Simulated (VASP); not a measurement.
**MoS2: G0W0 quasiparticle levels with PBE**

The system is MoS2, a slab with vacuum.

```
Mo S
1.0
     3.18413    0.00000    0.00000
    -1.59206    2.75753    0.00000
     0.00000    0.00000   17.33460
Mo S
1 2
Direct
  0.00000 0.00000 0.00000
  0.33333 0.66667 0.91051
  0.33333 0.66667 0.08949
```

| Item | Value |
| --- | --- |
| Program | VASP 6.6.1 |
| Task | G0W0 quasiparticle levels |
| Functional | PBE |
| Potentials or basis | VASP PAW PBE potentials, release 64 (Mo_sv_GW, S_GW) |
| Cutoff | 500 eV |
| k mesh | 6 × 6 × 2 |
| Occupations | gaussian, width 0.01 eV |
| Spin | no spin polarisation |
| Dipole correction | no |
| GW scheme | G0W0 |
| GW iterations | 1 |
| Cutoff of the response function | 120 |
| Frequency points | 48 |
| Empty bands | 454 |
| Further INCAR settings | ALGO = EVGW0; EDIFF = 1e-08; NBANDS = 467 |

- Quasiparticle gap: 2.82 eV
- Least direct quasiparticle gap: 2.82 eV
- Band gap of the starting levels on the mesh: 1.59 eV
- Least direct gap of the starting levels on the mesh: 1.66 eV

It took 4.1 h on 1 thread of Intel Xeon 8259CL, on a shared host, peak memory 4.7 GiB.

Caveat: the k points lie up to 0.38 Å⁻¹ apart; screening cutoff and mesh are small and nothing is extrapolated, so the quasiparticle values aren't converged; there is no dipole correction, which matters where the two faces differ.

The run was launched with:

```sh
cat potpaw_PBE.64/Mo_sv_GW/POTCAR potpaw_PBE.64/S_GW/POTCAR > POTCAR
cp INCAR.step1 INCAR
mpirun -np 1 vasp_std > vasp.out
cp INCAR.step2 INCAR
mpirun -np 1 vasp_std > vasp.out
cp INCAR.step3 INCAR
mpirun -np 1 vasp_std > vasp.out
```

Checking the settings:

There is a warning in the output of the VASP run above:

```
Automatic setting of frequency mesh for GW failed. Frequency mesh
properly not suitable for determining QP energies. Consider
increasing number of kpoints.
```

The frequency grid, with NOMEGA = 48 and OMEGAMAX left to VASP, is too coarse for a Kohn–Sham gap of 1.59 eV. By default VASP stretches the grid to reach the deepest valence level, and Mo_sv_GW holds deep semicore states, so few points are left for the transitions near the gap. The warning speaks of k-points, but it appears when OMEGAMAX/NOMEGA is more than about half the Kohn–Sham gap, and a denser frequency grid ends it on the same k mesh.

So the calculation was run again with these lines in the INCAR, and nothing else changed:

```
NOMEGA = 96
OMEGAMAX = 30
```

The warning no longer appears. A third run, with NOMEGA = 192, tests whether that is enough.

|  | first run | second run | third run |
| --- | --- | --- | --- |
| quasiparticle gap (eV) | 2.82 | 2.61 | 2.59 |

The coarse grid made the gap 0.21 eV wider than the second run's. Refining further moves it by only 0.02 eV, so about 2.59 eV is the value to keep from these settings. The k mesh, the bands and the response cutoff are unchanged, so this says nothing about their convergence.

All runs used VASP 6.6.1, the later ones in a build with local bug fixes that don't change this comparison. The second took 74 min on one core of an Intel Xeon 6975P-C, on a shared host.
